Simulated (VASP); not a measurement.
# PbS (Galena) (Fm-3m) in VASP: a series of runs

One crystal, PbS (Galena), is run at these levels: PBE; tasks: band structure, G0W0 quasiparticle levels.

Program: VASP 6.6.1. These are calculated values, not measurements. Logs are shortened: lines on timing, memory, paths and dates and some standing lists are left out, and cuts for length are marked.

### 1 The structure

The structure is cubic, space group Fm-3m (No. 225). The conventional cell has a = 5.931 Å, b = 5.931 Å, c = 5.931 Å, α = 90.00°, β = 90.00°, γ = 90.00°. Around Pb (site symmetry m-3m) lie 6 S at 2.97 Å. S (site symmetry m-3m) is surrounded by 6 Pb at 2.97 Å.

### 2 Band structure, PBE, non-collinear spin, zero start, spin-orbit coupling

INCAR reads:

```
PREC     = Accurate       # precision mode
ENCUT    = 520            # plane-wave cutoff, eV
EDIFF    = 1E-7           # SCF threshold, eV
ISMEAR   = 0              # smearing method
SIGMA    = 0.02           # smearing width, eV
LREAL    = False          # projectors in reciprocal space
LASPH    = True           # aspherical terms in the spheres
NELM     = 60             # most SCF steps
ALGO     = Fast           # electronic algorithm
ISIF     = 2              # what is computed and relaxed
LWAVE    = False          # write WAVECAR
LCHARG   = False          # write CHGCAR
MAGMOM   = 0 0 0 0 0 0    # initial moments
LORBIT   = 11             # projections on sites
LSORBIT  = True           # spin-orbit coupling
GGA_COMPAT= False        
GGA      = PE             # functional
```

KPOINTS reads:

```
regular mesh
0
Gamma
  8 8 8
```

POSCAR reads:

```
PbS
1.0
    0.0000000000      2.9657500000      2.9657500000
    2.9657500000      0.0000000000      2.9657500000
    2.9657500000      2.9657500000      0.0000000000
Pb S
1 1
Direct
    0.0000000000      0.0000000000      0.0000000000
    0.5000000000      0.5000000000      0.5000000000
```

KPOINTS_OPT reads:

```
path GXWKGLUWLK,UX
15
line-mode
reciprocal
 0.0000000000  0.0000000000  0.0000000000  G
 0.5000000000  0.0000000000  0.5000000000  X

 0.5000000000  0.0000000000  0.5000000000  X
 0.5000000000  0.2500000000  0.7500000000  W

 0.5000000000  0.2500000000  0.7500000000  W
 0.3750000000  0.3750000000  0.7500000000  K

 0.3750000000  0.3750000000  0.7500000000  K
 0.0000000000  0.0000000000  0.0000000000  G

 0.0000000000  0.0000000000  0.0000000000  G
 0.5000000000  0.5000000000  0.5000000000  L

 0.5000000000  0.5000000000  0.5000000000  L
 0.6250000000  0.2500000000  0.6250000000  U

 0.6250000000  0.2500000000  0.6250000000  U
 0.5000000000  0.2500000000  0.7500000000  W

 0.5000000000  0.2500000000  0.7500000000  W
 0.5000000000  0.5000000000  0.5000000000  L

 0.5000000000  0.5000000000  0.5000000000  L
 0.3750000000  0.3750000000  0.7500000000  K

 0.6250000000  0.2500000000  0.6250000000  U
 0.5000000000  0.0000000000  0.5000000000  X
```

Potentials or basis: VASP PAW PBE potentials, release 64 (Pb_d, S).

Command:

```console
$ cat potpaw_PBE.64/Pb_d/POTCAR potpaw_PBE.64/S/POTCAR > POTCAR
$ mpirun -np 1 vasp_ncl > vasp.out
```

OUTCAR:

```text
PREC = Accurate
   ENCUT = 520
   EDIFF = 1E-7
   ISMEAR = 0
   LREAL = False
   LASPH = True
   NELM = 60
   ISIF = 2
   LORBIT = 11
   LSORBIT = True
   GGA = PE

 ion  position               nearest neighbor table
   1  0.000  0.000  0.000-   2 2.97   2 2.97   2 2.97   2 2.97   2 2.97   2 2.97
   2  0.500  0.500  0.500-   1 2.97   1 2.97   1 2.97   1 2.97   1 2.97   1 2.97

  LATTYP: Found a face centered cubic cell.
 ALAT       =     5.9315000000

  Lattice vectors:

 A1 = (   0.0000000000,   2.9657500000,   2.9657500000)
 A2 = (   2.9657500000,   0.0000000000,   2.9657500000)
 A3 = (   2.9657500000,   2.9657500000,   0.0000000000)

Analysis of symmetry for initial positions (statically):
=====================================================================
 Subroutine PRICEL returns:
 Original cell was already a primitive cell.

 Routine SETGRP: Setting up the symmetry group for a
 face centered cubic supercell.

 Subroutine GETGRP returns: Found 48 space group operations
 (whereof 48 operations were pure point group operations)
 out of a pool of 48 trial point group operations.

The static configuration has the point symmetry O_h .

Analysis of symmetry for dynamics (positions and initial velocities):
=====================================================================
 Subroutine PRICEL returns:
 Original cell was already a primitive cell.

 Routine SETGRP: Setting up the symmetry group for a
 face centered cubic supercell.

 Subroutine GETGRP returns: Found 48 space group operations
 (whereof 48 operations were pure point group operations)
 out of a pool of 48 trial point group operations.

The dynamic configuration has the point symmetry O_h .

Analysis of structural, dynamic, and magnetic symmetry:
=====================================================================
 Subroutine PRICEL returns:
 Original cell was already a primitive cell.

 Routine SETGRP: Setting up the symmetry group for a
 face centered cubic supercell.

 Subroutine GETGRP returns: Found 48 space group operations
 (whereof 48 operations were pure point group operations)
 out of a pool of 48 trial point group operations.

The overall configuration has the point symmetry O_h .

 Subroutine INISYM returns: Found 48 space group operations
 (whereof 48 operations are pure point group operations),
 and found     1 'primitive' translations

----------------------------------------------------------------------------------------

                                     Primitive cell

  volume of cell :      52.1715

  direct lattice vectors                    reciprocal lattice vectors
     0.000000000  2.965750000  2.965750000    -0.168591419  0.168591419  0.168591419
     2.965750000  0.000000000  2.965750000     0.168591419 -0.168591419  0.168591419
     2.965750000  2.965750000  0.000000000     0.168591419  0.168591419 -0.168591419

  length of vectors
     4.194203873  4.194203873  4.194203873     0.292008903  0.292008903  0.292008903

  position of ions in fractional coordinates (direct lattice)
     0.000000000  0.000000000  0.000000000
     0.500000000  0.500000000  0.500000000

  ion indices of the primitive-cell ions
   primitive index   ion index
                 1           1
                 2           2

----------------------------------------------------------------------------------------

 KPOINTS: regular mesh

Automatic generation of k-mesh.
 Grid dimensions read from file:
 generate k-points for:    8    8    8

 Generating k-lattice:

  Cartesian coordinates                     Fractional coordinates (reciprocal lattice)
    -0.021073927  0.021073927  0.021073927     0.125000000  0.000000000  0.000000000
     0.021073927 -0.021073927  0.021073927     0.000000000  0.125000000  0.000000000
     0.021073927  0.021073927 -0.021073927     0.000000000  0.000000000  0.125000000

  Length of vectors
     0.036501113  0.036501113  0.036501113

  Shift w.r.t. Gamma in fractional coordinates (k-lattice)
     0.000000000  0.000000000  0.000000000

 Subroutine IBZKPT returns following result:
 ===========================================

 Found     29 irreducible k-points:

[... 54 lines left out ...]
   TEBEG  =    0.0;   TEEND  =   0.0 temperature during run
   PSTRESS=    0.0 pullay stress
   NELECT =      20.0000    total number of electrons
   NUPDOWN=      -1.0000    fix difference up-down
   EMIN   =  10.00;   EMAX   =-10.00  energy-range for DOS
   EFERMI =   0.00;   METHOD = LEGACY
   ISMEAR =     0;   SIGMA  =   0.02  broadening in eV -4-tet -1-fermi 0-gaus
   EFERMI_NEDOS =   21; number of points for ismear=-14 and -15
   IALGO  =     68    algorithm
   IMIX   =      4    mixing-type and parameters
     AMIX     =   0.40;   BMIX     =  1.00
     AMIX_MAG =   1.60;   BMIX_MAG =  1.00
  volume/ion in A,a.u.               =      26.09       176.04
  Fermi-wavevector in a.u.,A,eV,Ry     =   1.189251  2.247359 19.242973  1.414319
  Thomas-Fermi vector in A             =   2.325363
   LORBIT       =     11    0 simple, 1 ext, 2 COOP (PROOUT), +10 PAW based schemes
   GGA     = PE    functional components
   LHFCALC =     F    Hartree Fock is set to
   AEXX    =    0.0000 exact exchange contribution
   IVDW    =     0    specifies the selected vdW correction
   LEPSILON=     F    determine dielectric tensor
   LRPA    =     F    only Hartree local field effects (RPA)
 RMM-DIIS sequential band-by-band and
 Gauss-broadening in eV      SIGMA  =   0.02
  energy-cutoff  :      520.00
  volume of cell :       52.17
 maximum number of plane-waves:      2848
   NGX = 15   NGY = 15   NGZ = 15

 number of electron      19.9999998 magnetization      -0.0000000     -0.0000000     -0.0000000

 number of electron      19.9999998 magnetization      -0.0000000      0.0000000     -0.0000000

 number of electron      19.9999998 magnetization       0.0000000      0.0000000      0.0000000

 number of electron      19.9999998 magnetization       0.0000000     -0.0000000      0.0000000

 Free energy of the ion-electron system (eV)
  ---------------------------------------------------
  ext. energy  EPLUGINS =         0.00000000
  ---------------------------------------------------
  free energy    TOTEN  =        -9.13460523 eV

  energy without entropy =       -9.13445566  energy(sigma->0) =       -9.13453044

 E-fermi :   5.8046     XC(G=0):  -9.6803

 val. band max:        5.7965035897   @ k =   0.5000   0.0000   0.0000
 cond. band min:       5.8127260343   @ k =   0.5000   0.0000   0.0000
 fundamental gap:      0.0162224447
 Fermi energy:         5.8046148121

 k-point     1 :       0.0000    0.0000    0.0000
  band No.  band energies     occupation
      1     -12.4722      1.00000
      2     -12.4722      1.00000
      3     -12.4722      1.00000
      4     -12.4722      1.00000
      5      -9.9267      1.00000
      6      -9.9267      1.00000
[... 733 lines left out ...]
     27      13.8001      0.00000
     28      13.8550      0.00000

 [... further k-points ...]

------------------------ aborting loop because EDIFF is reached ----------------------------------------

  FORCE on cell =-STRESS in cart. coord.  units (eV):
  Direction    XX          YY          ZZ          XY          YZ          ZX
  --------------------------------------------------------------------------------------
  -------------------------------------------------------------------------------------
  Total        0.6113585      0.6113585      0.6113585      0.0000000     -0.0000000      0.0000000
  in kB       18.7746963     18.7746963     18.7746963      0.0000000     -0.0000000      0.0000000
  external PRESSURE =      18.7746963 kB  Pullay stress =       0.0000000 kB

 VOLUME and BASIS-vectors are now :
 -----------------------------------------------------------------------------
  energy-cutoff  :      520.00
  volume of cell :       52.17
      direct lattice vectors                 reciprocal lattice vectors
     0.000000000  2.965750000  2.965750000    -0.168591419  0.168591419  0.168591419
     2.965750000  0.000000000  2.965750000     0.168591419 -0.168591419  0.168591419
     2.965750000  2.965750000  0.000000000     0.168591419  0.168591419 -0.168591419

 POSITION                                       TOTAL-FORCE (eV/Angst)
 -----------------------------------------------------------------------------------
      0.00000      0.00000      0.00000        -0.000000     -0.000000     -0.000000
      2.96575      2.96575      2.96575         0.000000      0.000000      0.000000
 -----------------------------------------------------------------------------------
    total drift:                                0.000000     -0.000000     -0.000000

  FREE ENERGIE OF THE ION-ELECTRON SYSTEM (eV)
  ---------------------------------------------------
  free  energy   TOTEN  =        -9.1346052269 eV

  energy  without entropy=       -9.1344556577  energy(sigma->0) =       -9.13453044

 Spin-Orbit-Coupling matrix elements

 Ion:    1  E_soc:     -0.7905592
 l=   1
     0.0000000    -0.0650422    -0.0650422
    -0.0650422     0.0000000    -0.0650422
    -0.0650422    -0.0650422     0.0000000
 l=   2
     0.0000000    -0.0134520     0.0000000    -0.0134520    -0.0532657
    -0.0134520     0.0000000    -0.0399493    -0.0134520    -0.0133164
     0.0000000    -0.0399493     0.0000000    -0.0399493     0.0000000
    -0.0134520    -0.0134520    -0.0399493     0.0000000    -0.0133164
    -0.0532657    -0.0133164     0.0000000    -0.0133164     0.0000000
 l=   3
     0.0000000     0.0000000     0.0000000     0.0000000     0.0000000     0.0000000     0.0000000
     0.0000000     0.0000000     0.0000000     0.0000000     0.0000000     0.0000000     0.0000000
     0.0000000     0.0000000     0.0000000     0.0000000     0.0000000     0.0000000     0.0000000
     0.0000000     0.0000000     0.0000000     0.0000000     0.0000000     0.0000000     0.0000000
     0.0000000     0.0000000     0.0000000     0.0000000     0.0000000     0.0000000     0.0000000
     0.0000000     0.0000000     0.0000000     0.0000000     0.0000000     0.0000000     0.0000000
     0.0000000     0.0000000     0.0000000     0.0000000     0.0000000     0.0000000     0.0000000

 Ion:    2  E_soc:     -0.0040391
 l=   1
     0.0000000    -0.0006732    -0.0006732
    -0.0006732     0.0000000    -0.0006732
    -0.0006732    -0.0006732     0.0000000
 l=   2
     0.0000000     0.0000000     0.0000000     0.0000000     0.0000000
     0.0000000     0.0000000     0.0000000     0.0000000     0.0000000
     0.0000000     0.0000000     0.0000000     0.0000000     0.0000000
     0.0000000     0.0000000     0.0000000     0.0000000     0.0000000
     0.0000000     0.0000000     0.0000000     0.0000000     0.0000000
 l=   3
     0.0000000     0.0000000     0.0000000     0.0000000     0.0000000     0.0000000     0.0000000
     0.0000000     0.0000000     0.0000000     0.0000000     0.0000000     0.0000000     0.0000000
     0.0000000     0.0000000     0.0000000     0.0000000     0.0000000     0.0000000     0.0000000
     0.0000000     0.0000000     0.0000000     0.0000000     0.0000000     0.0000000     0.0000000
     0.0000000     0.0000000     0.0000000     0.0000000     0.0000000     0.0000000     0.0000000
     0.0000000     0.0000000     0.0000000     0.0000000     0.0000000     0.0000000     0.0000000
     0.0000000     0.0000000     0.0000000     0.0000000     0.0000000     0.0000000     0.0000000

 total charge

# of ion       s       p       d       tot
------------------------------------------
    1        1.480   0.526   9.848  11.853
    2        1.354   2.329   0.000   3.683
--------------------------------------------------
tot          2.833   2.855   9.848  15.536

 magnetization (x)

# of ion       s       p       d       tot
------------------------------------------
    1        0.000   0.000   0.000   0.000
    2       -0.000   0.000   0.000  -0.000
--------------------------------------------------
tot          0.000   0.000   0.000   0.000

 magnetization (y)

# of ion       s       p       d       tot
------------------------------------------
    1        0.000   0.000   0.000   0.000
    2        0.000   0.000   0.000   0.000
--------------------------------------------------
tot          0.000   0.000   0.000   0.000

 magnetization (z)

# of ion       s       p       d       tot
------------------------------------------
    1       -0.000  -0.000   0.000  -0.000
    2        0.000  -0.000   0.000  -0.000
--------------------------------------------------
tot         -0.000  -0.000   0.000  -0.000
```

Run time: 2.5 min. Hardware: 1 thread of Intel Xeon 6975P-C (Granite Rapids), shared host; peak memory 0.34 GiB.

Results:

* Free energy: -9.1346 eV
* Pressure: 1.9 GPa
* Net moment: 0.00 μB per cell
* Valence electrons inside the program's atomic spheres: Pb 11.85; S 3.68

Moments on the atoms (μB; x, y, z):
```
Pb  0.00 0.00 0.00
S   0.00 0.00 0.00
```

[end of part 1 of 2]
